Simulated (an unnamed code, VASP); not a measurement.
# W2N in two plane-wave programs, part 2 of 2

Wanted: the spread between two codes on one cell, functional and k mesh. The cell is taken from a series of runs on this material, whose earlier steps may have relaxed, scaled, displaced or heated it; both programs get it as it stands.

VASP 6.6.1 and the unnamed code.

So far: Starting point; VASP: zone-centre phonons, PBE.

## 3. The unnamed code: zone-centre phonons, PBE

Level of this step: the unnamed code beside VASP: Kohn-Sham DFT, plane waves, PBE (unnamed code).

The unnamed code runs on its PAW soft_1 files.

The same cell, functional, mesh and smearing now go to the unnamed code, which takes its cutoff from its data sets.

input.yaml

```yaml
crystal:
  lattice:
    - [2.8908605693, 0.0, 0.0]
    - [-1.4454302846, 2.5035586918, 0.0]
    - [0.0, 0.0, 29.6237063742]
  atoms:
    - { symbol: "N", position: [0.0, 0.0, 0.3375674831] }
    - { symbol: W, position: [0.3333333333, 0.6666666667, 0.3833650572] }
    - { symbol: W, position: [0.6666666667, 0.3333333333, 0.291769909] }
  periodic: [true, true, false]
kpoints:
  mp_grid: { grid: [18, 18, 1] }
hamiltonian:
  xc: pbe
  pseudopotentials: { kind: paw, paw: { folder: soft_1 } }
scf:
  occupations: { method: methfessel_paxton, width: 0.2 }
output:
  eigenvalues: true
phonons:
  method: dfpt
```

Launch:

```
$ dft run input.yaml --threads 4 --pin off --max-ram 16384MiB --backend cpu --events-out ev --progress --plain --runs-dir out
```

Numbers of over 12 decimals in the logs are rounded to 6 here.

Log:

```text
Warning: crystal.symmetry: narrowed to the stabiliser of the run's FFT grids — unitary ops 12 → 6. A phonons.method: dfpt run fills in the rows of the dynamical matrix that it does not solve by its symmetry operations, which is exact only for operations that map its FFT grids onto themselves: filled in by any other, the frequencies could depend on the order in which like atoms are typed, or, by more than the grids' own error, on where the crystal sits among the grids' points. Excluded: 6 operations. The run can therefore solve more perturbations, solve them on more k-points, or both, and cost more. [rest of the remark cut]
Engine: dft, aarch64-unknown-linux-gnu
Pseudopotentials: kind: paw
Pseudopotential: N, paw, valence charge 5, recommended cutoff 420 eV (normal), soft_1/N.paw
Pseudopotential: W, paw, valence charge 14, recommended cutoff 420 eV (normal), soft_1/W.paw
Functional definition: PBE
  parameter kappa = 0.804
  parameter beta = 0.066725
  exchange = pbe_x(kappa = kappa, mu = beta*pi^2/3)
  correlation = pbe_c(beta = beta)
Crystal: 3 atoms, lattice volume = 214.400 Å³
Basis set: ecut = 420 eV, 4203 PW (Γ), exchange–correlation on 40×40×400 points (8 copies of the dense FFT grid, shifted against one another)
Bands: 21, of which v1, the nominal top of the filled ones, is band 17 counted from 1 (16 counted from 0)
Symmetry: 12 space group operations
k-points: 91 of 324 (irreducible under 2 space group operations, time reversal used)
Non-local potential: N, projectors of the file, l = 0: 2, l = 1: 2, l = 2: 1
Non-local potential: W, projectors of the file, l = 0: 3, l = 1: 2, l = 2: 2, l = 3: 1
PAW form: soft (Blöchl's): semilocal exchange-correlation on the pseudo side does not see the compensation charge
PAW one-centre angular grid: N, 110 points (default); XC on 64 Gauss nodes
PAW one-centre angular grid: W, 590 points (default); XC on 64 Gauss nodes
Initial density: superposition of atomic densities (neutral atoms: chi_scale 0, normalization atom)
Initial wavefunctions: pseudopotential atomic-orbital guess
Functional: x = pbe(κ = 0.804, μ = 0.219515), c = pbe(β = 0.066725)
SCF iter   1: F=—  HF=-21154.662295 eV  |F-HF|=—  |Δ(HF+E_count)|=         —  Δρ=5.22e-2  dr2=8.18e0  ethr=3.10e-3  ⟨swp⟩=11.8  Hψ=33440  notcnv=0
automatic band count: the SCF goes on with 25 bands, as 21 were too few: they end inside the smearing window of the response
preconditioner: auto → LDOS  [metal: Δε(μ)=0.023 eV  Ē_g=9.884 eV  σ=0.200 eV  W_gap=0.10  n_scr=18 (ndim 8)  ℏωp=10.5 eV  f_vac=0.745  D(μ)=1.90/eV (n_scr^D=10)  β→1.0]
SCF iter   2: F=—  HF=-21153.284472 eV  |F-HF|=—  |Δ(HF+E_count)|=    1.38e0  S|Δr|=    0.00e0  Δρ=3.46e-2  dr2=2.50e0  ethr=3.10e-3  ⟨swp⟩=4.7  Hψ=7695  notcnv=0  defer=167
SCF iter   3: F=—  HF=-21152.780229 eV  |F-HF|=—  |Δ(HF+E_count)|=   5.04e-1  S|Δr|=    0.00e0  Δρ=3.82e-3  dr2=3.68e-2  ethr=3.10e-3  ⟨swp⟩=3.3  Hψ=5550  notcnv=0  defer=147
SCF iter   4: F=—  HF=-21152.785513 eV  |F-HF|=—  |Δ(HF+E_count)|=   5.28e-3  S|Δr|=    0.00e0  Δρ=1.49e-3  dr2=3.80e-3  ethr=1.12e-4  ⟨swp⟩=3.3  Hψ=4808  notcnv=0  defer=149
SCF iter   5: F=—  HF=-21152.784080 eV  |F-HF|=—  |Δ(HF+E_count)|=   1.43e-3  S|Δr|=    0.00e0  Δρ=4.33e-4  dr2=1.69e-4  ethr=1.15e-5  ⟨swp⟩=4.1  Hψ=4926  notcnv=0  defer=149
SCF iter   6: F=—  HF=-21152.784167 eV  |F-HF|=—  |Δ(HF+E_count)|=   8.77e-5  S|Δr|=    0.00e0  Δρ=1.68e-4  dr2=6.23e-5  ethr=5.13e-7  ⟨swp⟩=3.7  Hψ=4958  notcnv=0  defer=149
SCF iter   7: F=—  HF=-21152.784156 eV  |F-HF|=—  |Δ(HF+E_count)|=   1.17e-5  S|Δr|=    0.00e0  Δρ=5.71e-5  dr2=3.91e-6  ethr=1.89e-7  ⟨swp⟩=3.6  Hψ=4390  notcnv=0  defer=149
SCF iter   8: F=—  HF=-21152.784155 eV  |F-HF|=—  |Δ(HF+E_count)|=   1.59e-7  S|Δr|=    0.00e0  Δρ=1.12e-5  dr2=4.58e-7  ethr=1.18e-8  ⟨swp⟩=3.2  Hψ=4305  notcnv=0  defer=149
SCF iter   9: F=—  HF=-21152.784130 eV  |F-HF|=—  |Δ(HF+E_count)|=   2.51e-5  S|Δr|=    0.00e0  Δρ=5.05e-6  dr2=3.45e-8  ethr=1.39e-9  ⟨swp⟩=4.3  Hψ=4763  notcnv=0  defer=149
SCF iter  10: F=—  HF=-21152.784130 eV  |F-HF|=—  |Δ(HF+E_count)|=   1.44e-8  S|Δr|=    0.00e0  Δρ=6.31e-7  dr2=5.91e-10  ethr=1.04e-10  ⟨swp⟩=3.6  Hψ=4707  notcnv=0  defer=149
SCF iter  11: F=—  HF=-21152.784130 eV  |F-HF|=—  |Δ(HF+E_count)|=   6.05e-9  S|Δr|=    0.00e0  Δρ=1.10e-7  dr2=2.43e-11  ethr=1.79e-12  ⟨swp⟩=4.4  Hψ=5521  notcnv=0  defer=149
SCF iter  12: F=-21152.784130 eV  HF=-21152.784130 eV  |F-HF|=1.46e-11  |Δ(HF+E_count)|=  2.47e-10  S|Δr|=    0.00e0  Δρ=1.76e-8  dr2=5.47e-13  ethr=1.00e-12  ⟨swp⟩=25.3  Hψ=19772  notcnv=0
SCF 1 converged in 12 iterations: F = -21152.784130 eV  dr2 = 5.47e-13
  greatest PAW one-centre occupation: 0.999 electrons in one spin orbital (limit 2), on the W atom at site 2 (counted from 0), in its partial waves of l = 0
DFPT response loops at Γ: preconditioner auto → none (partly filled bands, converged f_vac=0.750); β = 0.50; Broyden in place of MSR1
SCF converged after 12 iterations
Stability not checked: this state was not tested for a lower state beside it, because cold or Methfessel-Paxton smearing, or corrected tetrahedra, fill the levels in a way that the test cannot read (fill_not_monotonic; see scf.lower_state_search)
Free energy (F): -21152.784130 eV
Harris-Foulkes:  -21152.784130 eV  (|F-HF|=1.46e-11)
Internal energy: -21152.787941 eV  (E = F + TS)
E sigma→0 (E₀):  -21152.785083 eV
Entropy (-TS):   0.003811 eV (1.270 meV/atom)
Fermi energy:    -5.103796 eV
Step filling:    the computed levels leave a gap of 0.0000 eV = 0.0 smearing widths at the electron count; against every level under it full and every level over it empty, smearing changes F+E_penalty+E_count by +1.423 meV and its σ→0 estimate by +0.470 meV
--- Per-component energies (eV) ---
  E_band       = -1035.281999
  E_kinetic    = 965.377135
  E_local      = -81239.455837  (includes V_loc(G=0)·N_el)
  E_nonlocal   = -15.392240
  E_hartree    = 40064.828743
  E_xc         = -590.123578
  E_vxc        = -531.876322  (∫ρ·V_xc dr)
  E_paw        = -17282.870931  (= ΣΔE_a)
  E_vpaw       = -343.593272  (= ΣTr[D̂ρ^β])
  E_aug_tail   = 0.001137  (compensation charges beyond the density's cutoff)
  E_ewald      = 36944.847630
  E_smearing   = 0.003811  (= −TS)
  E_closure    = -0.000000  (closes the sum)
  Σ components = -21152.784130   (vs F -21152.784130, Δ=0.00e0)
--- Band table (eV; the first three rows and the last of 91) ---
  k-point 0: bands = [... 13 lower, -6.7911, -6.4941, -6.3918, -6.3918, -5.5422, -4.5348, -4.5348, -4.3643, ... 4 higher]
  k-point 1: bands = [... 13 lower, -6.7470, -6.6837, -6.5683, -6.2899, -5.4335, -4.7345, -4.7158, -4.1299, ... 4 higher]
  k-point 2: bands = [... 13 lower, -7.3063, -6.8491, -6.4195, -5.9895, -5.2977, -4.9277, -4.8389, -3.8502, ... 4 higher]
  k-point 90: bands = [... 13 lower, -7.2435, -7.0023, -6.3909, -4.8281, -4.1062, -3.4633, -2.5782, -2.0213, ... 4 higher]
  ° read free of the cell's end (the report's vacuum.weakly_bound_levels)
--- Phonons (Γ-DFPT): 6 representative perturbations + reference, on 91 of 324 k-points (Σ response iterations 33) ---
  ASR residual: 8.415e-5 → 0.000e0 eV/Å²; symmetrization residual: 1.354e-5 eV/Å²
  The last average, over the group as it would stand without the narrowing to the FFT grids, took up to 4.411e-7 eV/Å² of the zone centre's force constants
  ASR residual per site (eV/Å²): 1.73e-5 8.41e-5 8.33e-5
  Γ frequencies (cm⁻¹): 0.00 0.00 0.00 78.10 78.10 137.38 209.16 209.16 614.23
  non-analytic LO–TO correction: not included (Born effective charges unavailable; polar crystals: no LO–TO splitting at Γ)
```

Wall time 1.7 min (4 threads of Arm Neoverse V1, shared host); peak memory 1.4 GiB.

## 4. Side by side

Known differences besides the potentials themselves: the unnamed code cuts the interaction across the vacuum, VASP repeats the sheet with a dipole correction (LDIPOL); the data sets hold 33 valence electrons in the unnamed code (on its PAW soft_1 files) and 17 in VASP; the cutoff is 420 eV in the unnamed code and 600 eV in VASP. Total energies have different zeros and are not compared.

Compared:

```csv
quantity,unnamed code,VASP,difference
frequency 1 of the sorted lists (cm⁻¹),0.0,-31.4,+31.4
```

That frequency is where the two lists differ most. Here are all the zone-centre modes by rising frequency (cm⁻¹; imaginary ones negative). Three are rigid translations and should lie at zero:

```
program                                                      modes
 unnamed     0.0, 0.0, 0.0, 78.1, 78.1, 137.4, 209.2, 209.2, 614.2
   VASP  -31.4, -0.1, -0.1, 81.2, 81.2, 138.7, 229.1, 229.1, 586.3
```

Not compared: the zone-centre modes one by one (VASP has an acoustic mode far from zero). Where the cell holds vacuum, a pressure given here is an average over it and none of the material.

## 5. Outcome

```yaml
difference_in_frequency_1_of_the_sorted_lists_zone_centre_phonons_pbe: 31 cm⁻¹
```

**Reading.** The difference in frequency 1 of the sorted lists is 31 cm⁻¹ (zone-centre phonons, PBE). The data sets hold unlike numbers of valence electrons (33 in the unnamed code and 17 in VASP), so part of the differences may come from the potentials. What causes the difference of the zone-centre phonons, PBE pair stays open here. How closely two codes agree says nothing of how well the functional describes the real material.

## Going back: the dipole correction in a response run

The run discussed here is from an earlier part, so its input isn't shown above.

The input of VASP's phonon run of W2N at PBE combines linear response (IBRION = 8) with the dipole correction (LDIPOL). VASP doesn't warn of that, but in this version the combination can spoil the modes that move atoms along the normal. The modes show it: a free slab can be moved in any direction at no cost, so three of them must be zero, yet only two lie within 10 cm⁻¹ of zero.

The rerun leaves the dipole correction out. Changes to INCAR:

```diff
-LDIPOL = .TRUE.
-IDIPOL = 3
-DIPOL = 0.5 0.5 0.338
-LVHAR = .TRUE.
-KPAR = 2
+KPAR = 8
```

KPAR shares the k points among the ranks. Before and after:

| run | LDIPOL |
| --- | --- |
| first run | on |
| rerun | off |
| finite displacements | on |

The modes in cm⁻¹, with imaginary ones negative and each column sorted, so that a row need not be the same vibration throughout:

| no. | first run | rerun | finite displacements | unnamed code, unchanged |
| --- | --- | --- | --- | --- |
| 1 | -31.4 | -0.3 | -0.3 | 0.0 |
| 2 | -0.1 | -0.2 | -0.3 | 0.0 |
| 3 | -0.1 | -0.2 | 0.0 | 0.0 |
| 4 | 81.2 | 81.2 | 81.2 | 78.1 |
| 5 | 81.2 | 81.2 | 81.2 | 78.1 |
| 6 | 138.7 | 138.5 | 138.5 | 137.4 |
| 7 | 229.1 | 229.1 | 224.9 | 209.2 |
| 8 | 229.1 | 229.1 | 224.9 | 209.2 |
| 9 | 586.3 | 626.5 | 626.7 | 614.2 |

Finite displacements (IBRION = 6) are an independent check, and do work with the dipole correction. Row by row, the rerun and that check differ by at most 4.3 cm⁻¹. Differences are taken before rounding. The first run was on 2 MPI ranks of AMD EPYC 7R43 (Zen 3), shared host. The new runs used another build of VASP 6.6.1, on 8 MPI ranks of AMD EPYC (Zen 3) in a virtual machine, shared host.

Row by row, the first run and the rerun differ most at no. 1 (-31.4 against -0.3 cm⁻¹) and no. 9 (586.3 against 626.5 cm⁻¹). Row by row, the rerun and the unnamed code differ most at no. 7 (229.1 against 209.2 cm⁻¹) and no. 8 (229.1 against 209.2 cm⁻¹). These values supersede the first ones. Other numbers and conclusions above still rest on the first settings, and may be off too.

[Lines on the potential files, build, host, timing and source positions are cut from VASP's logs without a mark.]

[Logs are printed without paths, hosts, clocks, repeated set-up lines and the standing remarks that a program may print on its own settings, such as how far it seeks lower states.]

[Hosts, paths, dates, database ids (printed as entryN), source tags and the programs' standing remarks are cut or masked in the printed files.]

[VASP runs that did not converge can be left out without a line of their own.]
